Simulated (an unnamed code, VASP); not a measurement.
# Cross-check of ZrS2 between VASP and the unnamed code, part 3 of 3

Aim: how closely do two programs agree when they are given the same cell, functional and k mesh?

VASP 6.6.1 and the unnamed code.

So far: Starting point; the unnamed code: zone-centre phonons, PBEsol; VASP: zone-centre phonons, PBEsol.

**4. Side by side**

Known differences besides the PAW data sets themselves: the cutoff is 420 eV in the unnamed code and 450 eV in VASP; the unnamed code makes its cores anew for this functional, VASP keeps those of its PBE data sets; VASP leaves aspherical gradient terms in its spheres out (LASPH is not set), the unnamed code keeps them. Total energies have different zeros and are not compared.

Both answers:

| quantity | unnamed code | VASP | difference |
| --- | --- | --- | --- |
| ε∞ xx | 11.98 | 12.38 | -3.25 % |
| ε∞ yy | 11.98 | 12.38 | -3.25 % |
| ε∞ zz | 5.97 | 5.96 | +0.20 % |
| Born charge of Zr1 (mean of the diagonal) (e) | 5.32 | 5.39 | -0.08 |
| Born charge of S2 (mean of the diagonal) (e) | -2.66 | -2.70 | +0.04 |
| mode 4 to 5 (cm⁻¹) | 157.9 | 160.3 | -1.46 % |
| mode 6 to 7 (cm⁻¹) | 249.6 | 250.3 | -0.29 % |
| mode 8 (cm⁻¹) | 312.5 | 312.9 | -0.14 % |
| mode 9 (cm⁻¹) | 323.1 | 324.0 | -0.29 % |

**5. VASP: zone-centre phonons, PBE**

Second derivatives magnify differences that forces hide, and they need a tight electronic threshold. The cell compared in this pair holds 78.26 Å³, against 67.01 Å³ for the pair before.

Contents of INCAR:

```
SYSTEM = ZrS2
PREC = Accurate
ENCUT = 450
EDIFF = 1E-08
NELM = 100
ISMEAR = 0
SIGMA = 0.03
LREAL = .FALSE.
ALGO = Normal
GGA = PE
NBANDS = 18
LORBIT = 11
LWAVE = .FALSE.
LCHARG = .FALSE.
KPAR = 2
IBRION = 8
LEPSILON = .TRUE.
ISIF = 2
```

Contents of POSCAR:

```
ZrS2
1.0
    3.6842416388      0.0000000000      0.0000000000
   -1.8421208194      3.1906468529      0.0000000000
    0.0000000000      0.0000000000      6.6579027091
Zr S
1 2
Direct
    0.0000000000      0.0000000000      0.0000000000
    0.3333333333      0.6666666667      0.2176437718
    0.6666666667      0.3333333333      0.7823562282
```

Contents of KPOINTS:

```
Automatic mesh
0
Gamma
10 10 6
0 0 0
```

The projector-augmented-wave data sets are Zr_sv and S (PBE family, release 64).

Started as:

```
$ mpirun -np 2 vasp_std
```

Numbers of over 12 decimals in the logs are rounded to 6 here.

Log:

```text
[banner, memory and clock lines left out]
running    2 mpi-ranks, on    1 nodes
[...]
LDA part: xc-table for (Slater+PW92), standard interpolation
 POSCAR, INCAR and KPOINTS ok, starting setup
[...]
entering main loop
       N       E                     dE             d eps       ncg     rms          rms(c)
DAV:   1     0.161374453613E+03    0.16137E+03   -0.10892E+04  2592   0.108E+03
DAV:   2    -0.135179643979E+02   -0.17489E+03   -0.17178E+03  3358   0.271E+02
DAV:   3    -0.234064219928E+02   -0.98885E+01   -0.98498E+01  4356   0.601E+01
DAV:   4    -0.236240807183E+02   -0.21766E+00   -0.21743E+00  3766   0.801E+00
[...]
DAV:  16    -0.214392409208E+02   -0.75278E-07   -0.81148E-09  2116   0.725E-04    0.630E-04
DAV:  17    -0.214392409385E+02   -0.17717E-07   -0.44499E-09  1890   0.469E-04    0.398E-04
DAV:  18    -0.214392409375E+02    0.10450E-08   -0.93880E-10  1686   0.198E-04
   1 F= -.21439241E+02 E0= -.21439241E+02  d E =-.114908E-24
 Linear response reoptimize wavefunctions to high precision
[...]
RMM:  15    -0.105987788716E+00   -0.40791E-08   -0.61234E-08 29007   0.103E-04    0.121E-06
 first order change of Fermi-energy  -0.26625E+00
 force on displaced ion       2 direction 1 :  -4.208   0.000   0.001
 Born effective charge ion    2 direction 1 :  -3.533  -0.000  -0.000
 Linear response progress:
  Degree of freedom:   4/  4
       N       E                     dE             d eps       ncg     rms          rms(c)
RMM:   1    -0.139150663225E+00   -0.13915E+00   -0.10916E-01  6588   0.172E+00
RMM:   2    -0.126202076849E+00    0.12949E-01   -0.11784E-02  5072   0.516E-01    0.216E-01
RMM:   3    -0.126462802125E+00   -0.26073E-03   -0.10167E-03  4950   0.166E-01    0.125E-01
RMM:   4    -0.126705127574E+00   -0.24233E-03   -0.22519E-04  5501   0.685E-02    0.564E-02
[...]
RMM:  14    -0.126828844433E+00   -0.26999E-07   -0.28455E-07  6407   0.147E-04    0.120E-05
RMM:  15    -0.126828860121E+00   -0.15688E-07    0.19638E-07  6662   0.124E-04    0.849E-06
RMM:  16    -0.126828863262E+00   -0.31411E-08   -0.79634E-08  6561   0.111E-04    0.301E-06
 first order change of Fermi-energy   0.74020E+00
 force on displaced ion       2 direction 3 :   0.000  -0.000  -9.004
 Born effective charge ion    2 direction 3 :   0.000   0.000  -0.703
 Born effective charges drift removed
 Linear response finished
```

From OUTCAR (step 5):

```text
  Total       -0.0033594     -0.0033594      0.0028647     -0.0000000      0.0000000      0.0000000
  in kB       -0.0687705     -0.0687705      0.0586448     -0.0000000      0.0000000      0.0000000
  external PRESSURE =      -0.0262987 kB  Pullay stress =       0.0000000 kB

 POSITION                                       TOTAL-FORCE (eV/Angst)
 -----------------------------------------------------------------------------------
      0.00000      0.00000      0.00000         0.000000      0.000000      0.000000
     -0.00000      2.12710      1.44905        -0.000000      0.000000      0.000903
      1.84212      1.06355      5.20885        -0.000000     -0.000000     -0.000903
 -----------------------------------------------------------------------------------
    total drift:                               -0.000000     -0.000000     -0.000000

 MACROSCOPIC STATIC DIELECTRIC TENSOR (including local field effects in DFT)
 ------------------------------------------------------
           9.998945     0.000000     0.000000
           0.000000     9.998945     0.000000
           0.000000     0.000000     3.576024
 ------------------------------------------------------

 MACROSCOPIC STATIC DIELECTRIC TENSOR IONIC CONTRIBUTION
 ------------------------------------------------------
          39.263305     0.000000     0.000000
           0.000000    39.263305     0.000000
           0.000000     0.000000     0.320406
 ------------------------------------------------------

[... 1 part as in an earlier step ...]

[... 1 further part left out ...]
```

**6. The unnamed code: zone-centre phonons, PBE**

The same cell, functional and mesh now go to the unnamed code, which takes its cutoff from its data sets.

Contents of input.yaml:

```yaml
crystal:
  lattice:
    - [3.6842416388, 0.0, 0.0]
    - [-1.8421208194, 3.1906468529, 0.0]
    - [0.0, 0.0, 6.6579027091]
  atoms:
    - { symbol: Zr, position: [0.0, 0.0, 0.0] }
    - { symbol: S, position: [0.3333333333, 0.6666666667, 0.2176437718] }
    - { symbol: S, position: [0.6666666667, 0.3333333333, 0.7823562282] }
hamiltonian:
  xc: pbe
  pseudopotentials: { kind: paw }
kpoints:
  mp_grid: { grid: [10, 10, 6] }
scf:
  occupations: { method: fixed }
phonons:
  method: dfpt
  qpoints: [[0, 0, 0]]
  dielectric: true
  rigid_motions: translations
```

Started as:

```
$ dft run input.yaml --threads 4 --pin off --max-ram 9216MiB --backend cpu --events-out ev --progress --plain --runs-dir out
```

Log:

```text
[...]
Crystal: 3 atoms, lattice volume = 78.264 Å³
Basis set: ecut = 420 eV, 1535 PW (Γ), exchange–correlation on 50×50×90 points (8 copies of the dense FFT grid, shifted against one another)
Bands: 16, of which v1, the nominal top of the filled ones, is band 12 counted from 1 (11 counted from 0)
Symmetry: 12 space group operations
k-points: 172 of 600 (irreducible under 2 space group operations, time reversal used)
[...]
ω (cm⁻¹)  modes    IR ((D/Å)²/amu)
[...]
optical modes at Γ + LO–TO along q̂ = [0.0000, 1.0000, 0.0000]:
      ω (cm⁻¹)  modes    IR ((D/Å)²/amu)
[...]
optical modes at Γ + LO–TO along q̂ = [0.0000, 0.0000, 1.0000]:
      ω (cm⁻¹)  modes    IR ((D/Å)²/amu)
        145.27      2            59.5643
        242.53      2             0.0000
        304.21      1             0.0000
        332.92      1             1.2043
--- Phonons (arbitrary-q DFPT): 1 explicit q-point ---
[...]
[key lines of the parts left out:]
SCF converged after 9 iterations
Free energy (F): -5992.653294 eV
Fermi energy:    5.192847 eV
```

The job ended after 78 s (4 threads of Arm Neoverse V1, shared host; peak memory 1.6 GiB).

**7. Side by side**

Compared:

| quantity | unnamed code | VASP | difference |
| --- | --- | --- | --- |
| ε∞ xx | 9.77 | 10.00 | -2.24 % |
| ε∞ yy | 9.77 | 10.00 | -2.24 % |
| ε∞ zz | 3.58 | 3.58 | +0.09 % |
| Born charge of Zr1 (mean of the diagonal) (e) | 5.12 | 5.16 | -0.05 |
| Born charge of S2 (mean of the diagonal) (e) | -2.56 | -2.58 | +0.02 |
| mode 4 to 5 (cm⁻¹) | 145.3 | 145.2 | +0.07 % |
| mode 6 to 7 (cm⁻¹) | 242.5 | 243.0 | -0.18 % |
| mode 8 (cm⁻¹) | 304.2 | 304.5 | -0.10 % |
| mode 9 (cm⁻¹) | 318.9 | 319.6 | -0.24 % |

**8. Outcome**

```yaml
difference_in_mode_4_to_5_zone_centre_phonons_pbesol: -1.5 %
difference_in_eps_infinity_xx_zone_centre_phonons_pbesol: -3.3 %
difference_in_mode_9_zone_centre_phonons_pbe: -0.24 %
difference_in_eps_infinity_xx_zone_centre_phonons_pbe: -2.2 %
```

The difference in mode 4 to 5 is -1.5 % (zone-centre phonons, PBEsol), within the 3 % picked in this series as the mark of a large difference. Among the rows given in per cent, the largest difference of the zone-centre phonons, PBEsol pair is in ε∞ xx, -3.3 %; the dielectric tensor converges slowly with the mesh, which the unnamed code refines and VASP takes as typed. Among the rows given in per cent, the largest difference of the zone-centre phonons, PBE pair is in ε∞ xx, -2.2 %; the dielectric tensor converges slowly with the mesh, which the unnamed code refines and VASP takes as typed. Differences of this kind measure data sets and numerical settings, not the functional's error against experiment.

**Going back: LASPH was left off and too coarse a k mesh for the dielectric tensor**

The input of VASP's phonon run in step 5 doesn't set LASPH, which is off by default. Inside the PAW spheres, exchange and correlation then miss part of what the density's non-spherical shape contributes. That usually matters most for d and f shells, such as those of Zr, and VASP doesn't warn of it.

The dielectric tensor of the same run comes from a 10×10×6 mesh. It converges far more slowly with the k mesh than the energy does, because the transitions with the least energy weigh most and often lie in a small part of the zone. VASP doesn't warn of that, so only denser meshes can show it.

The rerun turns LASPH on and has a denser mesh (without the modes, to save time). Changes to INCAR:

```diff
-KPAR = 2
+KPAR = 16
-IBRION = 8
+LASPH = .TRUE.
```

KPOINTS:

```
Automatic mesh
0
Gamma
20 20 12
0 0 0
```

KPAR shares the k points among the ranks. Before and after:

| run | LASPH | k mesh | ε∞ xx | ε∞ zz |
| --- | --- | --- | --- | --- |
| first run | off | 10×10×6 | 9.999 | 3.576 |
| the same again | off | 10×10×6 | 9.999 | 3.576 |
| test | on | 15×15×9 | 9.799 | 3.574 |
| rerun | on | 20×20×12 | 9.785 | 3.574 |

The last two rows agree within 0.014 in ε∞, so these results are converged in these settings to about that. The first run was on 2 MPI ranks of AMD EPYC 9R45 (Zen 5), shared host. The new runs used another build of VASP 6.6.1, on 16 MPI ranks of AMD EPYC (Zen 4) in a virtual machine, shared host.

The same test was made on these other runs of the study:

| run | quantity | first | rerun |
| --- | --- | --- | --- |
| PBEsol phonon run, rerun on 20×20×12 | ε∞ xx | 12.384 | 11.988 |
|  | ε∞ zz | 5.961 | 5.945 |

ε∞ xx goes from 9.999 to 9.785 (-2.1 %). These values supersede the first ones. Other numbers and conclusions that rest on the first run may be off too.

Beside the unnamed code, whose run is unchanged and keeps its own mesh (differences are the unnamed code less VASP):

| quantity | unnamed code | VASP, first | VASP, rerun | difference, first | difference, rerun |
| --- | --- | --- | --- | --- | --- |
| ε∞ xx, PBEsol phonon run | 11.981 | 12.384 | 11.988 | -0.403 | -0.007 |
| ε∞ zz, PBEsol phonon run | 5.973 | 5.961 | 5.945 | +0.012 | +0.027 |
| mean Born charge of the first Zr (e), PBEsol phonon run | 5.317 | 5.394 | 5.331 | -0.077 | -0.013 |
| mean Born charge of the first S (e), PBEsol phonon run | -2.659 | -2.697 | -2.665 | +0.038 | +0.007 |
| ε∞ xx, PBE phonon run (step 5) | 9.775 | 9.999 | 9.785 | -0.224 | -0.011 |
| ε∞ zz, PBE phonon run (step 5) | 3.579 | 3.576 | 3.574 | +0.003 | +0.005 |
| mean Born charge of the first Zr (e), PBE phonon run (step 5) | 5.115 | 5.164 | 5.127 | -0.049 | -0.011 |
| mean Born charge of the first S (e), PBE phonon run (step 5) | -2.558 | -2.582 | -2.563 | +0.024 | +0.006 |

The rerun lies closer to the unnamed code in some rows, and farther from it in others.

[Lines on the potential files, build, host, timing and source positions are cut from VASP's logs without a mark.]

[Logs are printed without paths, hosts, clocks, repeated set-up lines and the standing remarks that a program may print on its own settings, such as how far it seeks lower states.]

[Hosts, paths, dates, database ids (printed as entryN), source tags and the programs' standing remarks are cut or masked in the printed files.]
